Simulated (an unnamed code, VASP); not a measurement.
**Two plane-wave programs on KEu3**

INCAR

```
SYSTEM = KEu3
PREC = Accurate
ENCUT = 520
EDIFF = 1E-6
ISMEAR = -1
SIGMA = 0.15
LREAL = .False.
LASPH = .True.
NELM = 150
ALGO = Normal
ISIF = 2
LWAVE = .False.
LCHARG = .False.
ISPIN = 2
MAGMOM = 0 4.9 4.9 4.9
LORBIT = 11
LMAXMIX = 6
GGA = RP
NBANDS = 42
```

File KPOINTS:

```
regular mesh
0
Gamma
  4 4 4
  0 0 0
```

POSCAR

```
KEu3
1.0
    5.8850400000      0.0000000000      0.0000000000
    0.0000000000      5.8850400000      0.0000000000
    0.0000000000      0.0000000000      5.8850400000
K Eu
1 3
Direct
    0.0000000000      0.0000000000      0.0000000000
    0.0000000000      0.5000000000      0.5000000000
    0.5000000000      0.0000000000      0.5000000000
    0.5000000000      0.5000000000      0.0000000000
```

Input for the unnamed code:

```yaml
crystal:
  lattice:
    a: 5.88504
    b: 5.88504
    c: 5.88504
    alpha: 90.0
    beta: 90.0
    gamma: 90.0
  atoms:
    - { symbol: K, position: [0.0, 0.0, 0.0] }
    - { symbol: Eu, position: [0.0, 0.5, 0.5] }
    - { symbol: Eu, position: [0.5, 0.0, 0.5] }
    - { symbol: Eu, position: [0.5, 0.5, 0.0] }
basis:
  ecutwfc: 490.0
kpoints:
  mp_grid:
    grid: [4, 4, 4]
hamiltonian:
  xc: rpbe
magnetization:
  spin_polarized: true
  per_species:
    Eu: 4.9
scf:
  occupations:
    method: fermi_dirac
    width: 0.15
```

Alike in both runs: task single point; functional RPBE; k mesh 4 × 4 × 4; occupations fermi-dirac, width 0.15 eV; collinear spin.

```csv
,VASP,unnamed code
version,VASP 6.6.1,unnamed code
potentials or method,"VASP PAW PBE potentials, release 64 (K_sv, Eu), cutoff 520 eV","plane waves, PAW"
valence electrons in the cell,60,60
```

|  | VASP | unnamed code | unnamed code less VASP |
| --- | --- | --- | --- |
| net moment per atom (μB) | 5.55 | 5.71 | +0.160 |
| size of the moment on the site where the two differ most (μB) | 6.70 | 7.23 | +0.524 |

The net moments are unlike, so the other rows may belong to different states. VASP's potentials were made for PBE, not for RPBE. Site moments also hang on the region over which each program counts them. The unnamed code's warnings: given moment on shells.

Neither program's run includes spin-orbit coupling. Noted on VASP's run: too few bands were computed for a metal, which may touch its energy and stress.

A second look at the settings:

There is a warning in the output of the VASP run above:

```
Your highest band is occupied at some k-points! Unless you are
performing a calculation for an insulator or semiconductor, without
unoccupied bands, you have included TOO FEW BANDS!! Please increase
the parameter NBANDS in file INCAR to ensure that the highest band
is unoccupied at all k-points. It is always recommended to include
a few unoccupied bands to accelerate the convergence of
molecular-dynamics runs (even for insulators or semiconductors),
since the presence of unoccupied bands improves wavefunction
prediction and helps to suppress 'band-crossings'.
```

With 42 bands the highest one wasn't always empty. A run without an empty band can't tell whether further states should be occupied, and if they should, its results are off.

So the calculation was run again with this line in the INCAR, all else as before:

```
NBANDS = 59
```

The warning no longer appears.

|  | first run | second run |
| --- | --- | --- |
| energy per atom, σ → 0 (eV) | -8.4840 | -8.4809 |
| size of the cell's net moment (μB) | 22.20 | 22.82 |

With the change the net moment rises by 0.62 μB and the energy per atom rises by 0.0031 eV. As far as this setting goes, the second run's values are the better ones. The other settings and the input cell are as before, and weren't tested.

Both runs used VASP 6.6.1, the later one in a build with local bug fixes that don't change this comparison.
